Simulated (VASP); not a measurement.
# SBr: vacancies and antisites compared, part 12 of 23

Wanted: a map of the native defects of SBr, all in one supercell and at one level. The start is a cell from a database of measured crystal structures.

VASP 6.6.1, plane waves and PAW; the level of theory is named at each step.

So far, formation energy of the neutral defect (eV): step 13 (energies of this defect, 31 atoms, defect vacancy, element …) 1.03.

### Step 14. Relaxing the defect, 31 atoms, defect S vacancy

This step: PBEsol; plane waves and PAW (Br, S) (VASP 6.6.1).

System of this step: S15Br16. The cell holds 31 atoms: 16 Br and 15 S. Its edges and angles: a = 13.795 Å, b = 8.226 Å, c = 8.226 Å, α = 105.8°, β = 90.0°, γ = 90.0°. It derives from SBr. Nearest the centre at fractional (0.546, 0.347, 0.458): S20 at 1.89 Å, Br1 at 2.28 Å, S22 at 3.33 Å, S21 at 3.33 Å, Br5 at 3.49 Å, Br2 at 3.50 Å, Br6 at 3.76 Å, Br4 at 3.82 Å.

File INCAR:

```
SYSTEM = S15Br16
PREC = Normal
ENCUT = 300
EDIFF = 1E-05
NELM = 120
ISMEAR = 0
SIGMA = 0.05
LREAL = Auto
ALGO = Fast
GGA = PS
LORBIT = 11
LWAVE = True
LCHARG = .TRUE.
NCORE = 8
IBRION = 2
NSW = 50
ISIF = 2
EDIFFG = -0.03
POTIM = 0.4
MAXMIX = 40
ISYM = 0
```

File POSCAR:

```
S15Br16
1.0
   13.7953304268      0.0000000000      0.0000000000
    0.0000000000      6.5588455060      4.9647445428
    0.0000000000     -6.5588455060      4.9647445428
Br S
16 15
Direct
    0.6664305200      0.2191813800      0.2791171300
    0.6661571000      0.2175485900      0.7768801000
    0.6661571000      0.7175485900      0.2768801000
    0.6661571000      0.7175485900      0.7768801000
    0.3338429000      0.2768801000      0.2175485900
    0.3338429000      0.2768801000      0.7175485900
    0.3338429000      0.7768801000      0.2175485900
    0.3338429000      0.7768801000      0.7175485900
    0.8338429000      0.4675485900      0.0268801000
    0.8338429000      0.4675485900      0.5268801000
    0.8338429000      0.9675485900      0.0268801000
    0.8338429000      0.9675485900      0.5268801000
    0.1661571000      0.0268801000      0.4675485900
    0.1661571000      0.0268801000      0.9675485900
    0.1661571000      0.5268801000      0.4675485900
    0.1661571000      0.5268801000      0.9675485900
    0.5459795500      0.3470183800      0.9580529300
    0.5459795500      0.8470183800      0.4580529300
    0.5459795500      0.8470183800      0.9580529300
    0.4555340900      0.4533456600      0.3477272400
    0.4540204500      0.4580529300      0.8470183800
    0.4540204500      0.9580529300      0.3470183800
    0.4540204500      0.9580529300      0.8470183800
    0.9540204500      0.0970183800      0.2080529300
    0.9540204500      0.0970183800      0.7080529300
    0.9540204500      0.5970183800      0.2080529300
    0.9540204500      0.5970183800      0.7080529300
    0.0459795500      0.2080529300      0.0970183800
    0.0459795500      0.2080529300      0.5970183800
    0.0459795500      0.7080529300      0.0970183800
    0.0459795500      0.7080529300      0.5970183800
```

File KPOINTS:

```
Automatic mesh
0
Gamma
1 2 2
0 0 0
```

The projector-augmented-wave data sets are Br and S (PBE family, release 64).

The run is started by

```sh
mpirun -np 8 vasp_std
```

Log:

```text
[... set-up lines as in an earlier step ...]
 entering main loop
       N       E                     dE             d eps       ncg     rms          rms(c)
DAV:   1     0.112101201327E+04    0.11210E+04   -0.62970E+04   968   0.914E+02
DAV:   2     0.832154086712E+01   -0.11127E+04   -0.10882E+04  1263   0.215E+02
DAV:   3    -0.936743666564E+02   -0.10200E+03   -0.10022E+03  1072   0.741E+01
DAV:   4    -0.961733374989E+02   -0.24990E+01   -0.24702E+01  1240   0.125E+01
[...]
RMM:  16    -0.937613756260E+02    0.38978E-04   -0.27503E-04  1003   0.295E-02    0.516E-02
RMM:  17    -0.937613517962E+02    0.23830E-04   -0.67939E-05   772   0.153E-02    0.151E-02
RMM:  18    -0.937613508167E+02    0.97950E-06   -0.15842E-05   596   0.752E-03
   1 F= -.93761351E+02 E0= -.93752785E+02  d E =-.937614E+02
[... from here on, the cycles between the ionic steps are left out ...]
   2 F= -.93926527E+02 E0= -.93917894E+02  d E =-.165176E+00
   5 F= -.94266787E+02 E0= -.94266264E+02  d E =-.317046E+00
   9 F= -.94656067E+02 E0= -.94656067E+02  d E =-.706326E+00
  13 F= -.94898962E+02 E0= -.94898962E+02  d E =-.113610E-01
  17 F= -.95056093E+02 E0= -.95056093E+02  d E =-.104213E+00
  21 F= -.95307705E+02 E0= -.95307705E+02  d E =-.355826E+00
  25 F= -.95374340E+02 E0= -.95374340E+02  d E =-.666342E-01
  29 F= -.95519561E+02 E0= -.95519561E+02  d E =-.310127E-01
  33 F= -.95553354E+02 E0= -.95553354E+02  d E =-.534629E-02
  37 F= -.95566618E+02 E0= -.95566618E+02  d E =-.443249E-02
  41 F= -.95576094E+02 E0= -.95576094E+02  d E =-.347627E-02
  45 F= -.95587268E+02 E0= -.95587268E+02  d E =-.284033E-02
  49 F= -.95592241E+02 E0= -.95592241E+02  d E =-.294804E-02
  50 F= -.95592660E+02 E0= -.95592660E+02  d E =-.336791E-02
[...]
writing wavefunctions
```

Run time: 3 min. Hardware: 8 MPI ranks of Intel Xeon 6975P-C (Granite Rapids), shared host; peak memory 1.1 GiB.

Parts of OUTCAR (step 14):

```text
 k-point     1 :       0.0000    0.0000    0.0000
  band No.  band energies     occupation
    ...
     97       0.5653      2.00000
     98       0.5780      2.00000
     99       0.6198      2.00000
    100       0.6668      2.00000
    101       1.0883      2.00000
    102       2.5555      0.00000
    103       2.6936      0.00000
    104       2.7749      0.00000
    105       2.8106      0.00000
    106       2.8654      0.00000
    ...

  Total       -0.9844413     -0.4068204     -0.9875575      0.1377977      0.2551146      0.0098461
  in kB       -1.7555533     -0.7254825     -1.7611102      0.2457345      0.4549456      0.0175585
  external PRESSURE =      -1.4140487 kB  Pullay stress =       0.0000000 kB

 POSITION                                       TOTAL-FORCE (eV/Angst)
 -----------------------------------------------------------------------------------
      8.36005     -0.39017      2.84857        -0.055021      0.026848      0.002477
      9.19995     -3.58922      4.91120        -0.005569     -0.024554      0.028480
      9.22779      2.88494      4.94863        -0.008471      0.001042      0.005782
      9.20386     -0.41809      7.38452        -0.028668      0.013828      0.017870
      4.92294      0.32559      2.49587        -0.057275      0.001215     -0.060660
      4.61950     -2.84620      4.94858        -0.014768      0.013475     -0.022879
      4.62407      3.57766      4.92337        -0.013658     -0.021160     -0.022671
      4.61496      0.42631      7.40224        -0.005901      0.000489     -0.009018
     11.49671      2.85971      2.40290         0.006555     -0.007585      0.001792
     11.45796     -0.37917      4.99746        -0.000835     -0.000932     -0.001350
     11.52514      6.14169      4.92878         0.000507     -0.002702     -0.001559
     11.51287      2.89528      7.36787         0.008595     -0.004060      0.011929
      2.28657     -2.87771      2.43573         0.001254     -0.002908     -0.009145
      2.30953     -6.15703      4.96725         0.019004     -0.001637      0.013639
[...]
-----------------------------------------------------------------------------------
    total drift:                               -0.027971     -0.013265      0.009556

  FREE ENERGIE OF THE ION-ELECTRON SYSTEM (eV)
  ---------------------------------------------------
  free  energy   TOTEN  =       -95.5926603777 eV

  energy  without entropy=      -95.5926603777  energy(sigma->0) =      -95.59266038

[... 5 parts as in an earlier step ...]

[... 9 further parts left out ...]
[key lines of the parts left out:]
E-fermi :   1.3667
```

Step by step (22 of 50):

| step | energy less that of the first step (eV) | largest force (eV/Å) |
| --- | --- | --- |
| 1 | 0.0000 | 1.6841 |
| 3 | -0.1884 | 0.9369 |
| 6 | -1.0235 | 2.5468 |
| 8 | -1.0388 | 2.6310 |
| 10 | -1.1043 | 3.1112 |
| 13 | -1.1376 | 3.5109 |
| 15 | -1.1905 | 3.3787 |
| 17 | -1.2947 | 2.5855 |
| 20 | -1.5458 | 0.8565 |
| 22 | -1.5637 | 0.7507 |
| 24 | -1.6562 | 0.5827 |
| 27 | -1.6893 | 0.6326 |
| 29 | -1.7582 | 0.2702 |
| 31 | -1.7851 | 0.1886 |
| 34 | -1.7930 | 0.1373 |
| 36 | -1.8008 | 0.1413 |
| 38 | -1.8113 | 0.2009 |
| 41 | -1.8147 | 0.1725 |
| 43 | -1.8214 | 0.0936 |
| 45 | -1.8259 | 0.1578 |
| 48 | -1.8279 | 0.1710 |
| 50 | -1.8313 | 0.0834 |

The atoms that moved most (Å):

| atom | dx | dy | dz | length |
| --- | --- | --- | --- | --- |
| Br1 | -0.834 | 0.003 | 0.375 | 0.914 |
| S20 | 0.367 | -0.111 | -0.153 | 0.413 |
| Br5 | 0.317 | -0.064 | 0.041 | 0.326 |
| S21 | 0.034 | 0.137 | -0.039 | 0.146 |
| S17 | 0.028 | 0.139 | 0.011 | 0.142 |
| Br7 | 0.019 | -0.091 | -0.014 | 0.094 |
| Br2 | 0.010 | 0.079 | -0.026 | 0.084 |
| S22 | 0.008 | -0.074 | -0.021 | 0.078 |

The relaxed structure:

```xyz
31
Lattice="13.7953 0.0000 0.0000 0.0000 6.5588 4.9647 0.0000 -6.5588 4.9647" Properties=species:S:1:pos:R:3 pbc="T T T"
Br    8.3600   -0.3902    2.8486
Br    9.2000   -3.5892    4.9112
Br    9.2278    2.8849    4.9486
Br    9.2039   -0.4181    7.3845
Br    4.9229    0.3256    2.4959
Br    4.6195   -2.8462    4.9486
Br    4.6241    3.5777    4.9234
Br    4.6150    0.4263    7.4022
Br   11.4967    2.8597    2.4029
Br   11.4580   -0.3792    4.9975
Br   11.5251    6.1417    4.9288
Br   11.5129    2.8953    7.3679
Br    2.2866   -2.8777    2.4357
Br    2.3095   -6.1570    4.9673
Br    2.3022    0.3810    4.9856
Br    2.2918   -2.9022    7.3994
S     7.5600   -3.8689    6.4907
S     7.5551    2.4931    6.4745
S     7.5379   -0.7222    8.9274
S     6.6515    0.5820    3.8244
S     6.2975   -2.4146    6.4400
S     6.2710    3.9333    6.4580
S     6.2905    0.7566    8.9245
S    13.1599   -0.7282    1.5290
S    13.1519   -3.9974    3.9722
S    13.1408    2.5417    3.9655
S    13.1512   -0.7325    6.4970
S     0.6291    0.7360    1.5263
S     0.6314   -2.5430    3.9774
S     0.6165    3.9997    3.9597
S     0.6180    0.7208    6.4916
```

The run used up its steps with a largest force of 0.08 eV/Å at its last finished step, so it is continued.

### Step 15. Going on with the relaxation, 31 atoms, charge 0, defect S vacancy

Edit INCAR of step 14 so:

```diff
@@ -14,3 +14,3 @@
 NCORE = 8
-IBRION = 2
+IBRION = 1
 NSW = 50
@@ -18,3 +18,3 @@
 EDIFFG = -0.03
-POTIM = 0.4
+POTIM = 0.3
 MAXMIX = 40
```

File POSCAR:

```
S15Br16
1.0
   13.7953304268      0.0000000000      0.0000000000
    0.0000000000      6.5588455060      4.9647445428
    0.0000000000     -6.5588455060      4.9647445428
Br S
16 15
Direct
    0.6060054729      0.2571358012      0.3166232379
    0.6668890361      0.2209908969      0.7682239735
    0.6689068908      0.7183049605      0.2784495040
    0.6671722295      0.7118236353      0.7755681124
    0.3568554657      0.2761803904      0.2265392538
    0.3348595490      0.2813978681      0.7153468544
    0.3351908894      0.7685693096      0.2230977201
    0.3345308695      0.7779785678      0.7129815875
    0.8333770236      0.4599996054      0.0239921625
    0.8305680109      0.4743887340      0.5321998728
    0.8354375907      0.9645768012      0.0281791462
    0.8345479802      0.9627345541      0.5213027176
    0.1657498660      0.0259267740      0.4646791833
    0.1674141526      0.0308839294      0.9696214305
    0.1668797242      0.5311496061      0.4730564364
    0.1661296582      0.5239481040      0.9664415465
    0.5480081220      0.3587400696      0.9486104777
    0.5476535181      0.8421048884      0.4619867345
    0.5464067438      0.8440244057      0.9541293688
    0.4821552288      0.4295260606      0.3407862863
    0.4564933688      0.4645077186      0.8326451863
    0.4545719872      0.9502366991      0.3505391220
    0.4559909303      0.9564666779      0.8411183082
    0.9539385090      0.0984675615      0.2094969193
    0.9533576991      0.0953016019      0.7047707327
    0.9525520466      0.5931280916      0.2056027873
    0.9533110961      0.5984745678      0.7101554272
    0.0455988941      0.2098208745      0.0976114511
    0.0457691489      0.2067067184      0.5944318904
    0.0446880723      0.7036899532      0.0938792303
    0.0447977357      0.7087217133      0.5988262985
```

KPOINTS is that of step 14.

The run is started by

```sh
mpirun -np 8 vasp_std
```

Log:

```text
[... set-up lines as in an earlier step ...]
 entering main loop
       N       E                     dE             d eps       ncg     rms          rms(c)
DAV:   1     0.112941942049E+04    0.11294E+04   -0.62993E+04   968   0.914E+02
DAV:   2     0.878519617794E+01   -0.11206E+04   -0.10931E+04  1254   0.216E+02
DAV:   3    -0.951713535823E+02   -0.10396E+03   -0.10224E+03  1072   0.747E+01
DAV:   4    -0.977371170126E+02   -0.25658E+01   -0.25379E+01  1224   0.127E+01
[...]
RMM:  12    -0.955926216297E+02   -0.17853E-04   -0.61211E-04  1164   0.474E-02    0.237E-02
RMM:  13    -0.955926274203E+02   -0.57906E-05   -0.11635E-04   976   0.249E-02    0.105E-02
RMM:  14    -0.955926273612E+02    0.59081E-07   -0.32981E-05   634   0.136E-02
   1 F= -.95592627E+02 E0= -.95592627E+02  d E =-.955926E+02
[... from here on, the cycles between the ionic steps are left out ...]
   2 F= -.95593552E+02 E0= -.95593552E+02  d E =-.924183E-03
   5 F= -.95596469E+02 E0= -.95596469E+02  d E =-.134446E-02
   9 F= -.95597077E+02 E0= -.95597077E+02  d E =0.242484E-02
  13 F= -.95604587E+02 E0= -.95604587E+02  d E =-.150545E-02
  17 F= -.95605999E+02 E0= -.95605999E+02  d E =0.241957E-02
  21 F= -.95605079E+02 E0= -.95605079E+02  d E =0.112607E-02
  25 F= -.95613037E+02 E0= -.95613037E+02  d E =-.174450E-02
  29 F= -.95618182E+02 E0= -.95618182E+02  d E =-.105091E-02
  33 F= -.95618219E+02 E0= -.95618219E+02  d E =0.256025E-02
  37 F= -.95619583E+02 E0= -.95619583E+02  d E =-.688258E-03
  41 F= -.95618179E+02 E0= -.95618179E+02  d E =-.893977E-02
  45 F= -.95614371E+02 E0= -.95614371E+02  d E =0.705988E-02
  49 F= -.95620138E+02 E0= -.95620138E+02  d E =-.372808E-02
  50 F= -.95631417E+02 E0= -.95631417E+02  d E =-.112783E-01
 BRION: g(F)=  0.470E-03 g(S)=  0.000E+00
 BRIONS problems: POTIM should be increased
 retain N=  1 mean eig=14.56
 eig:  14.559
 writing wavefunctions
```

It took 2.2 min on 8 MPI ranks; peak memory 1.1 GiB.

OUTCAR, selected parts (step 15):

```text
 k-point     1 :       0.0000    0.0000    0.0000
  band No.  band energies     occupation
    ...
     97       0.5631      2.00000
     98       0.5774      2.00000
     99       0.6013      2.00000
    100       0.6729      2.00000
    101       1.0747      2.00000
    102       2.5483      0.00000
    103       2.7006      0.00000
    104       2.7811      0.00000
    105       2.8012      0.00000
    106       2.8640      0.00000
    ...

  Total       -0.9669528     -0.5132174     -1.1474266      0.1331956      0.0899836     -0.2364545
  in kB       -1.7243660     -0.9152201     -2.0462048      0.2375276      0.1604676     -0.4216691
  external PRESSURE =      -1.5619303 kB  Pullay stress =       0.0000000 kB

 POSITION                                       TOTAL-FORCE (eV/Angst)
 -----------------------------------------------------------------------------------
      8.20846     -0.38898      2.99643        -0.045113     -0.019934      0.055893
      9.21621     -3.64347      4.94893         0.007976     -0.012805      0.005665
      9.24662      2.89871      4.94326        -0.003181      0.005093      0.005056
      9.21379     -0.41130      7.39349         0.003780     -0.000846      0.003037
      4.81941      0.36049      2.43349        -0.006431      0.020885      0.003786
      4.64773     -2.82832      4.94254         0.006162      0.001383     -0.003967
      4.63186      3.51518      4.88629         0.008411     -0.011958     -0.006790
      4.63502      0.41746      7.40865        -0.000468     -0.003216      0.004098
     11.50613      2.85418      2.38783         0.002330     -0.001675     -0.001777
     11.47287     -0.36912      5.00392         0.000645      0.004534     -0.004102
     11.54299      6.14509      4.89414         0.004040     -0.000400     -0.007992
     11.52257      2.89269      7.36764         0.001108     -0.001154     -0.002360
      2.29795     -2.88342      2.42277        -0.001332     -0.001845     -0.002081
      2.34893     -6.16691      5.00158         0.002421     -0.005160     -0.002092
[...]
-----------------------------------------------------------------------------------
    total drift:                               -0.009350     -0.005765      0.051519

  FREE ENERGIE OF THE ION-ELECTRON SYSTEM (eV)
  ---------------------------------------------------
  free  energy   TOTEN  =       -95.6314166931 eV

  energy  without entropy=      -95.6314166931  energy(sigma->0) =      -95.63141669

[... 5 parts as in an earlier step ...]

[... 9 further parts left out ...]
[key lines of the parts left out:]
E-fermi :   1.3617
```

Step by step (22 of 50):

| step | energy less that of the first step (eV) | largest force (eV/Å) |
| --- | --- | --- |
| 1 | 0.0000 | 0.0837 |
| 3 | -0.0016 | 0.0599 |
| 6 | -0.0043 | 0.0521 |
| 8 | -0.0069 | 0.0557 |
| 10 | -0.0101 | 0.0616 |
| 13 | -0.0120 | 0.0574 |
| 15 | -0.0106 | 0.0592 |
| 17 | -0.0134 | 0.0656 |
| 20 | -0.0136 | 0.0593 |
| 22 | -0.0110 | 0.0639 |
| 24 | -0.0187 | 0.0574 |
| 27 | -0.0260 | 0.0732 |
| 29 | -0.0256 | 0.0586 |
| 31 | -0.0231 | 0.0656 |
| 34 | -0.0231 | 0.0665 |
| 36 | -0.0263 | 0.0643 |
| 38 | -0.0255 | 0.0656 |
| 41 | -0.0256 | 0.0663 |
| 43 | -0.0275 | 0.0692 |
| 45 | -0.0217 | 0.0593 |
| 48 | -0.0238 | 0.0693 |
| 50 | -0.0388 | 0.0837 |

The atoms that moved most (Å):

| atom | dx | dy | dz | length |
| --- | --- | --- | --- | --- |
| Br1 | -0.152 | 0.001 | 0.148 | 0.212 |
| S20 | -0.155 | 0.121 | 0.001 | 0.196 |
| Br5 | -0.104 | 0.035 | -0.062 | 0.126 |
| Br7 | 0.008 | -0.062 | -0.037 | 0.073 |
| Br2 | 0.016 | -0.054 | 0.038 | 0.068 |
| Br14 | 0.039 | -0.010 | 0.034 | 0.053 |
| S17 | 0.001 | -0.037 | 0.031 | 0.048 |
| Br11 | 0.018 | 0.003 | -0.035 | 0.039 |

Final coordinates:

```xyz
31
Lattice="13.7953 0.0000 0.0000 0.0000 6.5588 4.9647 0.0000 -6.5588 4.9647" Properties=species:S:1:pos:R:3 pbc="T T T"
Br    8.2085   -0.3890    2.9964
Br    9.2162   -3.6435    4.9489
Br    9.2466    2.8987    4.9433
Br    9.2138   -0.4113    7.3935
Br    4.8194    0.3605    2.4335
Br    4.6477   -2.8283    4.9425
Br    4.6319    3.5152    4.8863
Br    4.6350    0.4175    7.4087
Br   11.5061    2.8542    2.3878
Br   11.4729   -0.3691    5.0039
Br   11.5430    6.1451    4.8941
Br   11.5226    2.8927    7.3676
Br    2.2979   -2.8834    2.4228
Br    2.3489   -6.1669    5.0016
Br    2.3104    0.3940    4.9800
Br    2.3082   -2.9200    7.3752
S     7.5605   -3.9059    6.5220
S     7.5742    2.4914    6.4644
S     7.5605   -0.7081    8.9477
S     6.4968    0.7032    3.8253
S     6.3219   -2.4307    6.4533
S     6.2656    3.9097    6.4354
S     6.3091    0.7664    8.9275
S    13.1619   -0.7271    1.5059
S    13.1642   -3.9905    3.9674
S    13.1536    2.5425    3.9480
S    13.1728   -0.7390    6.4909
S     0.6334    0.7333    1.5278
S     0.6428   -2.5368    3.9631
S     0.6349    3.9944    3.9369
S     0.6366    0.7196    6.5044
```

The run used up its steps with a largest force of 0.08 eV/Å at its last finished step, short of the threshold. The session uses it under a looser, picked bar, without proof that a minimum is near.

### Going back to the unfinished relaxation

The relaxation in step 15 stopped after 50 ionic steps without meeting its force threshold of 0.03 eV/Å, because NSW = 50 allowed no more. The sign is a missing line: its log doesn't end with «reached required accuracy». So its last structure isn't yet a minimum, and its CONTCAR becomes the POSCAR of a further run.

The new tries, beside the failed run:

| run | outcome | wall time |
| --- | --- | --- |
| first run | not converged after 50 ionic steps | 2.2 min |
| a restart from CONTCAR | not converged after 200 ionic steps | 32 min |
| a shorter trial step for the ions, more accurate forces and a restart from CONTCAR | not converged after 200 ionic steps | 41 min |
| damped dynamics, more accurate forces and a restart from CONTCAR | converged after 140 ionic steps | 26 min |

The first run was on 8 MPI ranks of Intel Xeon 6975P-C (Granite Rapids), shared host. The new runs used another build of VASP 6.6.1, on 8 MPI ranks of AMD EPYC (Zen 3) in a virtual machine, shared host. The input that worked differs from the first in these lines:

```diff
-EDIFF = 1E-05
+EDIFF = 1E-07
-IBRION = 1
+IBRION = 3
-NSW = 50
+NSW = 400
-POTIM = 0.3
+POTIM = 0.2
+SMASS = 0.4
```

Started by `mpirun -np 8 vasp_std`, it ends with:

```text
RMM:   4    -0.957231948729E+02   -0.20234E-05   -0.19270E-05  1043   0.993E-03    0.216E-03
RMM:   5    -0.957231953118E+02   -0.43881E-06   -0.44255E-06  1022   0.448E-03    0.123E-03
RMM:   6    -0.957231953710E+02   -0.59266E-07   -0.51962E-07   693   0.157E-03
 140 F= -.95723195E+02 E0= -.95723195E+02  d E =-.129035E-03
damped:  g(F)=  0.233E-04 g(S)=  0.000E+00 dE (1.order)=-0.121E-03
 reached required accuracy - stopping structural energy minimisation
 writing wavefunctions
```

Among its results: energy -95.7232 eV; gap 1.438 eV; pressure -0.14 GPa. The further steps changed the free energy by -91.8 meV for the cell. Wherever the unfinished run's energy is used above, it is off by that much.

(Part 12 of 23 ends here.)

[Lines on the potential files, build, host, timing and source positions are cut from VASP's logs without a mark.]

[Logs are printed without paths, hosts, clocks, repeated set-up lines and the standing remarks that a program may print on its own settings, such as how far it seeks lower states.]

[Hosts, paths, dates, database ids (printed as entryN), source tags and the programs' standing remarks are cut or masked in the printed files.]

[In band tables of VASP the shares of atoms and orbitals are scaled to a sum of 1 inside the atoms' spheres.]

[Runs that stopped without an error message from VASP are left out.]
